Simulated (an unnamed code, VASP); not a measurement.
# TiTe2: VASP beside the unnamed code, part 3 of 3

Aim: how closely do two programs agree when they are given the same cell, functional and k mesh? The cell is taken from a series of runs on this material, whose earlier steps may have relaxed, scaled, displaced or heated it; both programs get it as it stands.

VASP 6.6.1 and the unnamed code.

So far: Starting point; the unnamed code: zone-centre phonons, PBE, pair 1; VASP: zone-centre phonons, PBE, pair 1; Side by side.

**5. VASP: zone-centre phonons, PBE, pair 2**

Level of this step: PBE, no spin polarisation; plane waves and PAW (Ti_sv, Te) (VASP).

Second derivatives magnify differences that forces hide, and they need a tight electronic threshold.

Contents of INCAR:

```
SYSTEM = TiTe2
PREC = Accurate
ENCUT = 500
EDIFF = 1E-08
NELM = 120
ISMEAR = 0
SIGMA = 0.01
LREAL = .FALSE.
ALGO = Normal
GGA = PE
NBANDS = 18
LASPH = .TRUE.
LORBIT = 11
LWAVE = .FALSE.
LCHARG = .FALSE.
ISIF = 2
LDIPOL = .TRUE.
IDIPOL = 3
DIPOL = 0.5 0.5 0.323
LVHAR = .TRUE.
IBRION = 8
GGA_COMPAT = .FALSE.
EFERMI = MIDGAP
NELMDL = -8
KPAR = 2
```

Contents of POSCAR:

```
TiTe2
1.0
    3.7478685862      0.0000000000      0.0000000000
   -1.8739342931      3.2132919116      0.0000000000
    0.0000000000      0.0000000000     31.0000000000
Ti Te
1 2
Direct
    0.3325691404      0.6651382807      0.3225806452
    0.6670487631      0.3340975263      0.3803739500
    0.6670487631      0.3340975263      0.2647873404
```

Contents of KPOINTS:

```
Automatic mesh
0
Gamma
12 12 1
0 0 0
```

The projector-augmented-wave data sets are Ti_sv and Te (PBE family, release 64).

Command:

```sh
$ mpirun -np 2 vasp_std
```

Numbers of over 12 decimals in the logs are rounded to 6 here.

The program printed:

```text
[... set-up lines as in an earlier step ...]
 entering main loop
       N       E                     dE             d eps       ncg     rms          rms(c)
DAV:   1     0.146436025214E+03    0.14644E+03   -0.98625E+03  1900   0.934E+02
DAV:   2     0.105618099054E+01   -0.14538E+03   -0.14314E+03  2120   0.217E+02
DAV:   3    -0.170397909627E+02   -0.18096E+02   -0.17982E+02  2828   0.706E+01
DAV:   4    -0.180981682655E+02   -0.10584E+01   -0.10535E+01  2106   0.165E+01
[...]
DAV:  31    -0.158795939507E+02   -0.10720E-06   -0.99205E-10  1338   0.237E-04    0.338E-05
DAV:  32    -0.158795939731E+02   -0.22392E-07    0.61845E-10   994   0.831E-05    0.346E-05
DAV:  33    -0.158795939774E+02   -0.42778E-08    0.80790E-10   894   0.463E-05
   1 F= -.15879594E+02 E0= -.15879594E+02  d E =-.320780E-15
 Linear response reoptimize wavefunctions to high precision
DAV:   1    -0.158795939819E+02   -0.45184E-08    0.80800E-10  1120   0.331E-05
DAV:   2    -0.158795939819E+02    0.54570E-10    0.84308E-10   898   0.123E-05
 Linear response DOF=           6
 Linear response progress:
[...]
RMM:  14    -0.413218974012E-01   -0.16671E-07   -0.13040E-07  4196   0.959E-05    0.700E-06
RMM:  15    -0.413219127296E-01   -0.15328E-07    0.70191E-08  4132   0.547E-05    0.233E-06
RMM:  16    -0.413219100580E-01    0.26717E-08   -0.47528E-08  4151   0.311E-05    0.188E-06
 first order change of Fermi-energy   0.46217E+00
 force on displaced ion       2 direction 2 :  -0.000  -1.958  -0.056
 Linear response progress:
  Degree of freedom:   6/  6
       N       E                     dE             d eps       ncg     rms          rms(c)
RMM:   1    -0.110598372682E+00   -0.11060E+00   -0.87374E-02  3343   0.220E+00
RMM:   2    -0.802996000592E-01    0.30299E-01   -0.17263E-02  3308   0.554E-01    0.269E-01
RMM:   3    -0.770233415716E-01    0.32763E-02   -0.17289E-02  3211   0.464E-01    0.211E-01
RMM:   4    -0.744988443949E-01    0.25245E-02   -0.22083E-03  2962   0.290E-01    0.838E-02
[...]
RMM:  19    -0.748106333948E-01    0.32165E-06   -0.98567E-08  3895   0.831E-05    0.533E-06
RMM:  20    -0.748105220100E-01    0.11138E-06   -0.15051E-07  4007   0.464E-05    0.937E-06
RMM:  21    -0.748105134805E-01    0.85296E-08   -0.93795E-08  4002   0.225E-05    0.860E-06
 first order change of Fermi-energy   0.74737E+00
 force on displaced ion       2 direction 3 :  -0.000  -0.028  -3.708
 Linear response finished
```

Hardware: 2 MPI ranks of AMD EPYC 7R43 (Zen 3), shared host.

Parts of OUTCAR (step 5):

```text
  Total        0.1410594      0.4169120      0.0392475      0.0000000      0.0000000      0.0000000
  in kB        0.6053637      1.7891993      0.1684328      0.0000000      0.0000000      0.0000000
  external PRESSURE =       0.8543319 kB  Pullay stress =       0.0000000 kB

 POSITION                                       TOTAL-FORCE (eV/Angst)
 -----------------------------------------------------------------------------------
      0.00000      2.13728     10.00000         0.000000     -0.001154      0.000000
      1.87393      1.07355     11.79159        -0.000000      0.000577      0.014637
      1.87393      1.07355      8.20841        -0.000000      0.000577     -0.014637
 -----------------------------------------------------------------------------------
    total drift:                               -0.000000     -0.000288     -0.000019

[... 1 part as in an earlier step ...]

[... 1 further part left out ...]
```

**6. The unnamed code: zone-centre phonons, PBE, pair 2**

The same cell, functional, mesh and smearing now go to the unnamed code, which takes its cutoff from its data sets.

The cell is taken from a series of runs on this material, whose earlier steps may have relaxed, scaled, displaced or heated it; both programs get it as it stands.

Contents of input.yaml:

```yaml
crystal:
  lattice:
    - [3.7478685862, 0.0, 0.0]
    - [-1.8739342931, 3.2132919116, 0.0]
    - [0.0, 0.0, 31.0]
  atoms:
    - { symbol: Ti, position: [0.3325691404, 0.6651382807, 0.3225806452] }
    - { symbol: Te, position: [0.6670487631, 0.3340975263, 0.38037395] }
    - { symbol: Te, position: [0.6670487631, 0.3340975263, 0.2647873404] }
  periodic: [true, true, false]
kpoints:
  mp_grid: { grid: [12, 12, 1] }
hamiltonian:
  xc: pbe
  pseudopotentials: { kind: paw, paw: { folder: soft_1 } }
scf:
  occupations: { method: gaussian, width: 0.01 }
output:
  eigenvalues: true
phonons:
  method: dfpt
```

Command:

```sh
$ dft run input.yaml --threads 4 --pin off --max-ram 16384MiB --backend cpu --events-out ev --progress --plain --runs-dir out
```

The program printed:

```text
[...]
Crystal: 3 atoms, lattice volume = 373.333 Å³
Basis set: ecut = 420 eV, 7339 PW (Γ), exchange–correlation on 54×54×432 points (8 copies of the dense FFT grid, shifted against one another)
Bands: 27, of which v1, the nominal top of the filled ones, is band 22 counted from 1 (21 counted from 0)
Symmetry: 4 space group operations
[...]
k-point 2: bands = [... 18 lower, -6.5152, -5.9088, -5.6922, -5.6913, -4.5760, -3.1068, -3.0529, -2.8330, ... 1 higher]
  k-point 42: bands = [... 18 lower, -7.8520, -7.3683, -7.2187, -5.9328, -4.6634, -3.4965, -3.3480, -2.9268, ... 1 higher]
[...]
ASR residual: 7.964e-5 → 0.000e0 eV/Å²; symmetrization residual: 4.194e-5 eV/Å²
[...]
ASR residual per site (eV/Å²): 7.96e-5 2.72e-5 2.75e-5
  Γ frequencies (cm⁻¹): 0.00 0.00 0.00 56.98 58.93 147.46 179.54 187.44 258.93
[...]
[key lines of the parts left out:]
SCF converged after 14 iterations
Free energy (F): -16461.543689 eV
Fermi energy:    -5.181724 eV
```

Elapsed: 2.4 min, on 4 threads of Arm Neoverse V1, shared host; peak memory 1.8 GiB.

**7. Side by side**

What differs besides the data sets and the points named for the pairs above, as far as they apply: the data sets hold 44 valence electrons in the unnamed code (on its PAW soft_1 files) and 24 in VASP. Total energies have different zeros and are not compared.

Compared:

| quantity | unnamed code | VASP | difference |
| --- | --- | --- | --- |
| frequency 9 of the sorted lists (cm⁻¹) | 258.9 | 386.0 | -127.1 |

That frequency is where the two lists differ most. Here are all the zone-centre modes by rising frequency (cm⁻¹; imaginary ones negative). Three are rigid translations and should lie at zero:

| program | modes |
| --- | --- |
| unnamed code | 0.0, 0.0, 0.0, 57.0, 58.9, 147.5, 179.5, 187.4, 258.9 |
| VASP | -99.4, -0.1, 0.0, 56.9, 58.8, 147.7, 179.8, 187.9, 386.0 |

Not compared: the zone-centre modes one by one (VASP has an acoustic mode far from zero). Where the cell holds vacuum, a pressure given here is an average over it and none of the material.

**8. Outcome**

| Item | Value |
| --- | --- |
| difference in frequency 9 of the sorted lists (zone-centre phonons, PBE, pair 1) | -127 cm⁻¹ |
| difference in frequency 9 of the sorted lists (zone-centre phonons, PBE, pair 2) | -127 cm⁻¹ |

In words: The difference in frequency 9 of the sorted lists is -127 cm⁻¹ (zone-centre phonons, PBE, pair 1). The data sets hold unlike numbers of valence electrons (44 in the unnamed code and 24 in VASP), so part of the differences may come from the potentials. What causes the difference of the zone-centre phonons, PBE, pair 1 pair stays open here. What causes the difference of the zone-centre phonons, PBE, pair 2 pair stays open here. Such differences can come from data sets, numerical settings and the points named under the comparisons, not from the functional's error against experiment.

**Going back: the dipole correction in a response run**

The input of VASP's phonon run in step 5 combines linear response (IBRION = 8) with the dipole correction (LDIPOL). VASP doesn't warn of that, but in this version the combination can spoil the modes that move atoms along the normal. The modes show it: a free slab can be moved in any direction at no cost, so three of them must be zero, yet only two lie within 10 cm⁻¹ of zero.

The rerun leaves the dipole correction out. Changes to INCAR:

```diff
-LDIPOL = .TRUE.
-IDIPOL = 3
-DIPOL = 0.5 0.5 0.323
-LVHAR = .TRUE.
-KPAR = 2
+KPAR = 16
```

KPAR shares the k points among the ranks. Before and after:

| run | LDIPOL |
| --- | --- |
| first run | on |
| rerun | off |
| finite displacements | on |

The modes in cm⁻¹, with imaginary ones negative and each column sorted, so that a row need not be the same vibration throughout:

| no. | first run | rerun | finite displacements | unnamed code, unchanged |
| --- | --- | --- | --- | --- |
| 1 | -99.4 | -0.1 | -0.1 | 0.0 |
| 2 | -0.1 | 0.0 | -0.1 | 0.0 |
| 3 | 0.0 | 0.0 | 0.0 | 0.0 |
| 4 | 56.9 | 56.9 | 56.8 | 57.0 |
| 5 | 58.8 | 58.8 | 58.8 | 58.9 |
| 6 | 147.7 | 147.7 | 147.7 | 147.5 |
| 7 | 179.8 | 179.8 | 180.1 | 179.5 |
| 8 | 187.9 | 187.7 | 187.8 | 187.4 |
| 9 | 386.0 | 258.9 | 258.7 | 258.9 |

Finite displacements (IBRION = 6) are an independent check, and do work with the dipole correction. Row by row, the rerun and that check differ by at most 0.3 cm⁻¹. The first run was on 2 MPI ranks of AMD EPYC 7R43 (Zen 3), shared host. The new runs used another build of VASP 6.6.1, on 16 MPI ranks of AMD EPYC (Zen 3) in a virtual machine, shared host.

Other runs of this study shared this setting, and were rerun too (modes are numbered from the lowest):

| run | quantity | first | rerun |
| --- | --- | --- | --- |
| PBE phonon run, first cell vector 3.710 Å | mode 1 (cm⁻¹) | -99.4 | 0.0 |
|  | mode 9 (cm⁻¹) | 386.1 | 258.9 |

Row by row, the first run and the rerun differ most at no. 1 (-99.4 against -0.1 cm⁻¹) and no. 9 (386.0 against 258.9 cm⁻¹). Row by row, the rerun and the unnamed code differ by at most 0.3 cm⁻¹. The new values replace the first ones. The other numbers above are still those of the first settings.

[Lines on the potential files, build, host, timing and source positions are cut from VASP's logs without a mark.]

[Logs are printed without paths, hosts, clocks, repeated set-up lines and the standing remarks that a program may print on its own settings, such as how far it seeks lower states.]

[Hosts, paths, dates, database ids (printed as entryN), source tags and the programs' standing remarks are cut or masked in the printed files.]

[VASP runs that did not converge can be left out without a line of their own.]
